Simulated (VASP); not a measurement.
# From one sheet to two: InSe monolayer, part 5 of 8

What are the lattice, gap and band positions of InSe monolayer, and what does a second sheet change?

VASP 6.6.1, plane waves and PAW; the level of theory is named at each step.

So far, least gap on mesh and path (eV): step 4 (vacuum level and density of states) 2.03.

### 7. With spin-orbit coupling

This step: r2SCAN with rVV10, spin-orbit coupling; plane waves and PAW (In, Se) (VASP 6.6.1).

For heavy elements spin-orbit coupling shifts the highest filled levels.

The input, INCAR:

```
SYSTEM = InSe
PREC = Normal
ENCUT = 350
EDIFF = 1E-06
NELM = 120
ISMEAR = 0
SIGMA = 0.03
LREAL = .FALSE.
ALGO = Normal
METAGGA = R2SCAN
LUSE_VDW = .TRUE.
IVDW_NL = 2
BPARAM = 11.95
CPARAM = 0.0093
LASPH = .TRUE.
LNONCOLLINEAR = .TRUE.
MAGMOM = 0 0 0 0 0 0 0 0 0 0 0 0
NBANDS = 30
GGA_COMPAT = .FALSE.
LSORBIT = .TRUE.
LWAVE = .FALSE.
LCHARG = .FALSE.
KPAR = 4
IDIPOL = 3
LDIPOL = .TRUE.
DIPOL = 0.5 0.5 0.5
```

The input, POSCAR:

```
InSe
1.0
    4.0219178304      0.0000000000      0.0000000000
   -2.0109589152      3.4830830130      0.0000000000
    0.0000000000      0.0000000000     22.0000000000
In Se
2 2
Direct
    0.3333333333      0.6666666667      0.4368861670
    0.3333333333      0.6666666667      0.5631138330
    0.6666666667      0.3333333333      0.3786062281
    0.6666666667      0.3333333333      0.6213937719
```

The input, KPOINTS:

```
Automatic mesh
0
Gamma
9 9 1
0 0 0
```

The input, KPOINTS_OPT:

```
Line mode
14
Line-mode
Reciprocal
  0.00000000   0.00000000   0.00000000 GAMMA
  0.50000000   0.00000000   0.00000000 M

  0.50000000   0.00000000   0.00000000 M
  0.33333333   0.33333333   0.00000000 K

  0.33333333   0.33333333   0.00000000 K
  0.00000000   0.00000000   0.00000000 GAMMA
```

PAW data sets: In and Se (PBE family, release 64).

Command:

```console
$ mpirun -np 4 vasp_ncl
```

The log of the run:

```text
[... set-up lines as in an earlier step ...]
 entering main loop
       N       E                     dE             d eps       ncg     rms          rms(c)
Total rVV10 correction in eV:      0.7604536    30.7704807
Total rVV10 correction in eV:      0.7604536    30.7704807
Total rVV10 correction in eV:      0.7604536    30.7704807
Total rVV10 correction in eV:      0.7604536    30.7704807
DAV:   1     0.429767889707E+02    0.42977E+02   -0.44117E+03  1148   0.619E+02
DAV:   2    -0.617042978765E+02   -0.10468E+03   -0.10089E+03  1614   0.137E+02
DAV:   3    -0.777218079633E+02   -0.16018E+02   -0.15845E+02  1480   0.585E+01
DAV:   4    -0.782214961070E+02   -0.49969E+00   -0.49841E+00  1394   0.126E+01
DAV:   5    -0.782321755718E+02   -0.10679E-01   -0.10675E-01  1494   0.175E+00    0.642E+00
Total rVV10 correction in eV:      0.7734029    30.7705415
Total rVV10 correction in eV:      0.7734029    30.7705415
Total rVV10 correction in eV:      0.7734029    30.7705415
Total rVV10 correction in eV:      0.7734029    30.7705415
DAV:   6    -0.756667637500E+02    0.25654E+01   -0.13247E+00  1342   0.683E+00    0.449E+00
Total rVV10 correction in eV:      0.7832343    30.7704723
Total rVV10 correction in eV:      0.7832343    30.7704723
Total rVV10 correction in eV:      0.7832343    30.7704723
Total rVV10 correction in eV:      0.7832343    30.7704723
DAV:   7    -0.756960889943E+02   -0.29325E-01   -0.44926E-01  1386   0.328E+00    0.126E+00
Total rVV10 correction in eV:      0.7848424    30.7704711
Total rVV10 correction in eV:      0.7848424    30.7704711
Total rVV10 correction in eV:      0.7848424    30.7704711
Total rVV10 correction in eV:      0.7848424    30.7704711
DAV:   8    -0.756941318057E+02    0.19572E-02   -0.16276E-02  1390   0.868E-01    0.671E-01
Total rVV10 correction in eV:      0.7859078    30.7704711
Total rVV10 correction in eV:      0.7859078    30.7704711
Total rVV10 correction in eV:      0.7859078    30.7704711
Total rVV10 correction in eV:      0.7859078    30.7704711
DAV:   9    -0.756957425398E+02   -0.16107E-02   -0.58399E-03  1350   0.387E-01    0.308E-01
Total rVV10 correction in eV:      0.7881745    30.7704711
Total rVV10 correction in eV:      0.7881745    30.7704711
Total rVV10 correction in eV:      0.7881745    30.7704711
Total rVV10 correction in eV:      0.7881745    30.7704711
DAV:  10    -0.756967703624E+02   -0.10278E-02   -0.12182E-03  1258   0.246E-01    0.945E-02
Total rVV10 correction in eV:      0.7884974    30.7704711
Total rVV10 correction in eV:      0.7884974    30.7704711
Total rVV10 correction in eV:      0.7884974    30.7704711
Total rVV10 correction in eV:      0.7884974    30.7704711
DAV:  11    -0.756970096780E+02   -0.23932E-03   -0.12201E-04  1460   0.628E-02    0.405E-02
Total rVV10 correction in eV:      0.7890986    30.7704711
Total rVV10 correction in eV:      0.7890986    30.7704711
[...]
Total rVV10 correction in eV:      0.7895148    30.7704939
Total rVV10 correction in eV:      0.7895148    30.7704939
Total rVV10 correction in eV:      0.7895148    30.7704939
Total rVV10 correction in eV:      0.7895148    30.7704939
DAV: 120    -0.756981032471E+02    0.11691E-03   -0.37320E-04  1140   0.230E-01
 -----------------------------------------------------------------------------
|                                                                             |
|           W    W    AA    RRRRR   N    N  II  N    N   GGGG   !!!           |
|           W    W   A  A   R    R  NN   N  II  NN   N  G    G  !!!           |
|           W    W  A    A  R    R  N N  N  II  N N  N  G       !!!           |
|           W WW W  AAAAAA  RRRRR   N  N N  II  N  N N  G  GGG   !            |
|           WW  WW  A    A  R   R   N   NN  II  N   NN  G    G                |
|           W    W  A    A  R    R  N    N  II  N    N   GGGG   !!!           |
|                                                                             |
|     The electronic self-consistency was not achieved in the given           |
|     number of steps (NELM). The forces and other quantities evaluated       |
|     might not be reliable so examine the results carefully. If you find     |
|     spurious results, we suggest increasing NELM, if you were close to      |
|     convergence or switching to a different ALGO or adjusting the           |
|     density mixing parameters otherwise.                                    |
|                                                                             |
 -----------------------------------------------------------------------------

Total rVV10 correction in eV:      0.7895186    30.7704749
Total rVV10 correction in eV:      0.7895186    30.7704749
Total rVV10 correction in eV:      0.7895186    30.7704749
Total rVV10 correction in eV:      0.7895186    30.7704749
Total rVV10 correction in eV:      0.7895090    30.7704904
Total rVV10 correction in eV:      0.7895090    30.7704904
Total rVV10 correction in eV:      0.7895090    30.7704904
Total rVV10 correction in eV:      0.7895090    30.7704904
   1 F= -.75698103E+02 E0= -.75698103E+02  d E =-.796296E-16  mag=     0.0000     0.0000     0.0000
 Start KPOINTS_OPT (optional k-point list driver)
k-point batch [1-19\42]
       N       E                     dE             ncg
DAV:   1    -0.393937107911E+03   -0.52732E+04     1156
DAV:   2    -0.234530008055E+04   -0.19514E+04     1660
DAV:   3    -0.263278247319E+04   -0.28748E+03     1408
[... 3 lines left out ...]
DAV:   7    -0.264203025072E+04   -0.33363E-03     1518
DAV:   8    -0.264203026671E+04   -0.15995E-04     1404
DAV:   9    -0.264203026760E+04   -0.88891E-06     1164
[...]
k-point batch [39-42\42]
       N       E                     dE             ncg
DAV:   1     0.545223225876E+04   -0.13572E+03      248
DAV:   2     0.507378182375E+04   -0.37845E+03      368
DAV:   3     0.500819962148E+04   -0.65582E+02      298
[... 3 lines left out ...]
DAV:   7     0.500630144385E+04   -0.80658E-04      326
DAV:   8     0.500630143996E+04   -0.38898E-05      304
DAV:   9     0.500630143970E+04   -0.26349E-06      262
```

The job ended after 18 min (4 MPI ranks of Intel Xeon 6975P-C (Granite Rapids), shared host; peak memory 2.9 GiB).

Parts of OUTCAR (step 7):

```text
 k-point     1 :       0.0000    0.0000    0.0000
  band No.  band energies     occupation
    ...
     14      -3.5623      1.00000
     15      -3.4852      1.00000
     16      -3.4852      1.00000
     17      -3.1677      1.00000
     18      -3.1677      1.00000
     19      -1.1239      0.00000
     20      -1.1239      0.00000
     21       0.1510      0.00000
     22       0.1510      0.00000
     23       2.0664      0.00000
    ...

  Total        0.0055681      0.0055681      0.0587425      0.0000000      0.0000000      0.0000000
  in kB        0.0289467      0.0289467      0.3053819      0.0000000      0.0000000      0.0000000
  external PRESSURE =       0.1210918 kB  Pullay stress =       0.0000000 kB

 POSITION                                       TOTAL-FORCE (eV/Angst)
 -----------------------------------------------------------------------------------
     -0.00000      2.32206      9.61150        -0.000000      0.000000      0.002330
     -0.00000      2.32206     12.38850        -0.000000     -0.000000     -0.002330
      2.01096      1.16103      8.32934         0.000000     -0.000000     -0.016877
      2.01096      1.16103     13.67066         0.000000     -0.000000      0.016877
 -----------------------------------------------------------------------------------
    total drift:                               -0.000002      0.000001     -0.000000

  FREE ENERGIE OF THE ION-ELECTRON SYSTEM (eV)
  ---------------------------------------------------
  free  energy   TOTEN  =       -75.6981032471 eV

  energy  without entropy=      -75.6981032471  energy(sigma->0) =      -75.69810325

 vacuum level on the upper side and lower side of the slab         3.123         3.123

 Spin-Orbit-Coupling matrix elements
 Ion:    1  E_soc:     -0.0308408
 Ion:    2  E_soc:     -0.0308408
 Ion:    3  E_soc:     -0.0387227
 Ion:    4  E_soc:     -0.0387227

[... 7 parts as in an earlier step ...]

[... 12 further parts left out ...]
[key lines of the parts left out:]
E-fermi :  -2.9692
```

The electronic loop did not meet EDIFF within NELM cycles, so this run is left out of the comparison.

### 8. A rigid stacking

This step: r2SCAN with rVV10; plane waves and PAW (In, Se) (VASP 6.6.1).

System of this step: bilayer of InSe monolayer. The cell holds 8 atoms: 4 In and 4 Se. Cell: a = 4.022 Å, b = 4.022 Å, c = 30.783 Å, α = 90.0°, β = 90.0°, γ = 120.0°. upper sheet same orientation, shifted by (0.00, 0.00). Vacuum lies along c.

Two rigid sheets are set at a typed distance in several high-symmetry stackings, to find where to start. The upper sheet is shifted or turned in the plane and never flipped over.

Changes to INCAR since step 7:

```diff
@@ -3,3 +3,3 @@
 ENCUT = 350
-EDIFF = 1E-06
+EDIFF = 1E-05
 NELM = 120
@@ -15,7 +15,4 @@
 LASPH = .TRUE.
-LNONCOLLINEAR = .TRUE.
-MAGMOM = 0 0 0 0 0 0 0 0 0 0 0 0
-NBANDS = 30
-GGA_COMPAT = .FALSE.
-LSORBIT = .TRUE.
+NBANDS = 26
+LORBIT = 11
 LWAVE = .FALSE.
```

The input, POSCAR:

```
InSe
1.0
    4.0219178304      0.0000000000      0.0000000000
   -2.0109589152      3.4830830130      0.0000000000
    0.0000000000      0.0000000000     30.7826519272
In Se
4 4
Direct
    0.3333333300      0.6666666700      0.3177815400
    0.3333333300      0.6666666700      0.4079949800
    0.3333333300      0.6666666700      0.5920050200
    0.3333333300      0.6666666700      0.6822184600
    0.6666666700      0.3333333300      0.2761295600
    0.6666666700      0.3333333300      0.4496469600
    0.6666666700      0.3333333300      0.5503530400
    0.6666666700      0.3333333300      0.7238704400
```

KPOINTS is that of step 7.

Command:

```console
$ mpirun -np 4 vasp_std
```

The log of the run:

```text
[banner, memory and clock lines left out]
running    4 mpi-ranks, on    1 nodes
 distrk:  each k-point on    1 cores,    4 groups
 distr:  one band on    1 cores,    1 groups

 POSCAR found type information on POSCAR InSe
 POSCAR found :  2 types and       8 ions
 [... a notice as in an earlier step ...]

 [... a notice as in an earlier step ...]

 LDA part: xc-table for (None), standard interpolation
 POSCAR, INCAR and KPOINTS ok, starting setup
 FFT: planning ... GRIDC
 FFT: planning ... GRID_SOFT
[... 18 lines left out ...]
Total rVV10 correction in eV:      1.4082746    61.5409439
Total rVV10 correction in eV:      1.4082746    61.5409439
Total rVV10 correction in eV:      1.4082746    61.5409439
Total rVV10 correction in eV:      1.4082746    61.5409439
DAV:   7    -0.151177763084E+03   -0.61001E-01   -0.10836E+00   740   0.406E+00    0.134E+00
Total rVV10 correction in eV:      1.4085714    61.5409490
Total rVV10 correction in eV:      1.4085714    61.5409490
Total rVV10 correction in eV:      1.4085714    61.5409490
Total rVV10 correction in eV:      1.4085714    61.5409490
DAV:   8    -0.151166203376E+03    0.11560E-01   -0.68415E-02   794   0.124E+00    0.776E-01
Total rVV10 correction in eV:      1.4148039    61.5409436
Total rVV10 correction in eV:      1.4148039    61.5409436
Total rVV10 correction in eV:      1.4148039    61.5409436
Total rVV10 correction in eV:      1.4148039    61.5409436
DAV:   9    -0.151170712855E+03   -0.45095E-02   -0.17221E-02   744   0.605E-01    0.198E-01
Total rVV10 correction in eV:      1.4166808    61.5409436
Total rVV10 correction in eV:      1.4166808    61.5409436
Total rVV10 correction in eV:      1.4166808    61.5409436
Total rVV10 correction in eV:      1.4166808    61.5409436
DAV:  10    -0.151170750485E+03   -0.37631E-04   -0.15057E-03   878   0.179E-01    0.100E-01
Total rVV10 correction in eV:      1.4178776    61.5409436
Total rVV10 correction in eV:      1.4178776    61.5409436
Total rVV10 correction in eV:      1.4178776    61.5409436
Total rVV10 correction in eV:      1.4178776    61.5409436
DAV:  11    -0.151171145657E+03   -0.39517E-03   -0.49060E-04   762   0.101E-01    0.306E-02
Total rVV10 correction in eV:      1.4183758    61.5409436
Total rVV10 correction in eV:      1.4183758    61.5409436
Total rVV10 correction in eV:      1.4183758    61.5409436
Total rVV10 correction in eV:      1.4183758    61.5409436
DAV:  12    -0.151171231962E+03   -0.86306E-04   -0.41827E-05   764   0.393E-02    0.105E-02
Total rVV10 correction in eV:      1.4185800    61.5409436
Total rVV10 correction in eV:      1.4185800    61.5409436
Total rVV10 correction in eV:      1.4185800    61.5409436
Total rVV10 correction in eV:      1.4185800    61.5409436
DAV:  13    -0.151171347582E+03   -0.11562E-03   -0.25199E-05   676   0.224E-02    0.630E-03
Total rVV10 correction in eV:      1.4189412    61.5409436
Total rVV10 correction in eV:      1.4189412    61.5409436
Total rVV10 correction in eV:      1.4189412    61.5409436
Total rVV10 correction in eV:      1.4189412    61.5409436
DAV:  14    -0.151171495262E+03   -0.14768E-03   -0.37647E-05   686   0.358E-02    0.364E-03
Total rVV10 correction in eV:      1.4190926    61.5409436
Total rVV10 correction in eV:      1.4190926    61.5409436
Total rVV10 correction in eV:      1.4190926    61.5409436
Total rVV10 correction in eV:      1.4190926    61.5409436
DAV:  15    -0.151171590596E+03   -0.95333E-04   -0.20551E-05   574   0.259E-02    0.294E-03
Total rVV10 correction in eV:      1.4192022    61.5409436
Total rVV10 correction in eV:      1.4192022    61.5409436
Total rVV10 correction in eV:      1.4192022    61.5409436
Total rVV10 correction in eV:      1.4192022    61.5409436
DAV:  16    -0.151171654271E+03   -0.63676E-04   -0.19927E-05   536   0.209E-02    0.196E-03
Total rVV10 correction in eV:      1.4192708    61.5409437
Total rVV10 correction in eV:      1.4192708    61.5409437
Total rVV10 correction in eV:      1.4192708    61.5409437
Total rVV10 correction in eV:      1.4192708    61.5409437
DAV:  17    -0.151171688246E+03   -0.33975E-04   -0.39725E-05   564   0.276E-02    0.126E-03
Total rVV10 correction in eV:      1.4193099    61.5409453
Total rVV10 correction in eV:      1.4193099    61.5409453
Total rVV10 correction in eV:      1.4193099    61.5409453
Total rVV10 correction in eV:      1.4193099    61.5409453
DAV:  18    -0.151171701471E+03   -0.13225E-04   -0.40951E-05   604   0.204E-02    0.808E-04
Total rVV10 correction in eV:      1.4193224    61.5409581
Total rVV10 correction in eV:      1.4193224    61.5409581
Total rVV10 correction in eV:      1.4193224    61.5409581
Total rVV10 correction in eV:      1.4193224    61.5409581
DAV:  19    -0.151171714438E+03   -0.12967E-04   -0.15600E-06   546   0.621E-03    0.328E-04
Total rVV10 correction in eV:      1.4193344    61.5409544
Total rVV10 correction in eV:      1.4193344    61.5409544
Total rVV10 correction in eV:      1.4193344    61.5409544
Total rVV10 correction in eV:      1.4193344    61.5409544
DAV:  20    -0.151171725226E+03   -0.10788E-04   -0.67701E-07   492   0.484E-03    0.292E-04
Total rVV10 correction in eV:      1.4193382    61.5409551
Total rVV10 correction in eV:      1.4193382    61.5409551
Total rVV10 correction in eV:      1.4193382    61.5409551
Total rVV10 correction in eV:      1.4193382    61.5409551
DAV:  21    -0.151171729762E+03   -0.45356E-05   -0.22198E-07   446   0.300E-03
Total rVV10 correction in eV:      1.4193404    61.5409497
Total rVV10 correction in eV:      1.4193404    61.5409497
Total rVV10 correction in eV:      1.4193404    61.5409497
Total rVV10 correction in eV:      1.4193404    61.5409497
Total rVV10 correction in eV:      1.4193394    61.5409512
Total rVV10 correction in eV:      1.4193394    61.5409512
Total rVV10 correction in eV:      1.4193394    61.5409512
Total rVV10 correction in eV:      1.4193394    61.5409512
   1 F= -.15117173E+03 E0= -.15117173E+03  d E =-.882634E-11
```

Wall time 73 s (4 MPI ranks); peak memory 1.7 GiB.

From OUTCAR (step 8):

```text
   k-points           NKPTS =     12   k-points in BZ     NKDIM =     12   number of bands    NBANDS=     26

   ENCUT  =  350.0 eV  25.72 Ry    5.07 a.u.   6.14  6.14 46.96*2*pi/ulx,y,z

   NELECT =      36.0000    total number of electrons

 E-fermi :  -1.0658

 k-point     1 :       0.0000    0.0000    0.0000
  band No.  band energies     occupation
    ...
     14      -2.2832      2.00000
     15      -2.2832      2.00000
     16      -2.2476      2.00000
     17      -2.2476      2.00000
     18      -1.2649      2.00000
     19      -0.0159      0.00000
     20       0.6767      0.00000
     21       1.3235      0.00000
     22       1.5649      0.00000
     23       3.5287      0.00000
    ...

  Total        0.1826769      0.1826769      3.2336649      0.0000000      0.0000000     -0.0000000
  in kB        0.6787206      0.6787206     12.0144126      0.0000000      0.0000000     -0.0000000
  external PRESSURE =       4.4572846 kB  Pullay stress =       0.0000000 kB

 POSITION                                       TOTAL-FORCE (eV/Angst)
 -----------------------------------------------------------------------------------
     -0.00000      2.32206      9.78216         0.000000     -0.000000     -0.021094
     -0.00000      2.32206     12.55917         0.000000     -0.000000     -0.192353
     -0.00000      2.32206     18.22348         0.000000     -0.000000      0.192353
     -0.00000      2.32206     21.00049         0.000000     -0.000000      0.021094
      2.01096      1.16103      8.50000         0.000000      0.000000     -0.012888
      2.01096      1.16103     13.84133         0.000000     -0.000000     -0.571391
      2.01096      1.16103     16.94133        -0.000000     -0.000000      0.571391
      2.01096      1.16103     22.28265        -0.000000      0.000000      0.012888
 -----------------------------------------------------------------------------------
    total drift:                               -0.000048      0.000028      0.000000

  FREE ENERGIE OF THE ION-ELECTRON SYSTEM (eV)
  ---------------------------------------------------
  free  energy   TOTEN  =      -151.1717297617 eV

  energy  without entropy=     -151.1717297617  energy(sigma->0) =     -151.17172976

 vacuum level on the upper side and lower side of the slab         4.018         4.018

[... 3 parts as in an earlier step ...]

[... 13 further parts left out ...]
```

This step gave:

- electronic steps: 21
- electrons: 36
- free energy (TOTEN): -151.1717 eV
- Fermi energy: -1.066 eV
- dipole moment: 0, 0, 0 e·Å
- gap on the k-mesh: 1.180 eV
- least direct gap on the k-mesh: 1.249 eV

Force by atom:

| atom | x (eV/Å) | y (eV/Å) | z (eV/Å) | size |
| --- | --- | --- | --- | --- |
| In1 | 0.000 | 0.000 | -0.021 | 0.021 |
| In2 | 0.000 | 0.000 | -0.192 | 0.192 |
| In3 | 0.000 | 0.000 | 0.192 | 0.192 |
| In4 | 0.000 | 0.000 | 0.021 | 0.021 |
| Se5 | 0.000 | 0.000 | -0.013 | 0.013 |
| Se6 | 0.000 | 0.000 | -0.571 | 0.571 |
| Se7 | 0.000 | 0.000 | 0.571 | 0.571 |
| Se8 | 0.000 | 0.000 | 0.013 | 0.013 |

Energy at zero smearing: -151.17173 eV.

### Getting the failed run to converge

The band run in step 7 didn't reach self-consistency in the 120 steps that NELM allowed.

VASP says so:

```text
|     The electronic self-consistency was not achieved in the given           |
|     number of steps (NELM). The forces and other quantities evaluated       |
|     might not be reliable so examine the results carefully. If you find     |
|     spurious results, we suggest increasing NELM, if you were close to      |
|     convergence or switching to a different ALGO or adjusting the           |
|     density mixing parameters otherwise.                                    |
```

The first run and the new tries:

| run | outcome | wall time |
| --- | --- | --- |
| first run | not converged after 120 cycles | 18 min |
| the same settings | not converged after 120 cycles | 31 min |
| more electronic steps | converged after 340 cycles | 70 min |

The first run was on 4 MPI ranks of Intel Xeon 6975P-C (Granite Rapids), shared host. The new runs used another build of VASP 6.6.1, on 8 MPI ranks of AMD EPYC (Zen 4) in a virtual machine, shared host. The input that worked differs from the first in these lines:

```diff
-NELM = 120
+NELM = 400
-KPAR = 4
+KPAR = 8
```

KPAR shares the k points among the ranks. Started by `mpirun -np 8 vasp_ncl`, it ends with:

```text
DAV: 340    -0.756982554534E+02   -0.51973E-06   -0.79880E-06  1140   0.314E-02
Total rVV10 correction in eV:      0.7895176    30.7704749
Total rVV10 correction in eV:      0.7895176    30.7704749
Total rVV10 correction in eV:      0.7895176    30.7704749
Total rVV10 correction in eV:      0.7895176    30.7704749
Total rVV10 correction in eV:      0.7895176    30.7704749
Total rVV10 correction in eV:      0.7895176    30.7704749
Total rVV10 correction in eV:      0.7895176    30.7704749
Total rVV10 correction in eV:      0.7895176    30.7704749
Total rVV10 correction in eV:      0.7895212    30.7705137
Total rVV10 correction in eV:      0.7895212    30.7705137
Total rVV10 correction in eV:      0.7895212    30.7705137
Total rVV10 correction in eV:      0.7895212    30.7705137
Total rVV10 correction in eV:      0.7895212    30.7705137
```

Among its results: energy -75.6983 eV; gap 2.004 eV. A cycle that is hard to converge can have several self-consistent states close together, and this doesn't show that it found the lowest.

(Continued in part 6 of 8.)

[Lines on the potential files, build, host, timing and source positions are cut from VASP's logs without a mark.]

[Logs are printed without paths, hosts, clocks, repeated set-up lines and the standing remarks that a program may print on its own settings, such as how far it seeks lower states.]

[Hosts, paths, dates, database ids (printed as entryN), source tags and the programs' standing remarks are cut or masked in the printed files.]

[Runs that stopped without an error message from VASP are left out.]
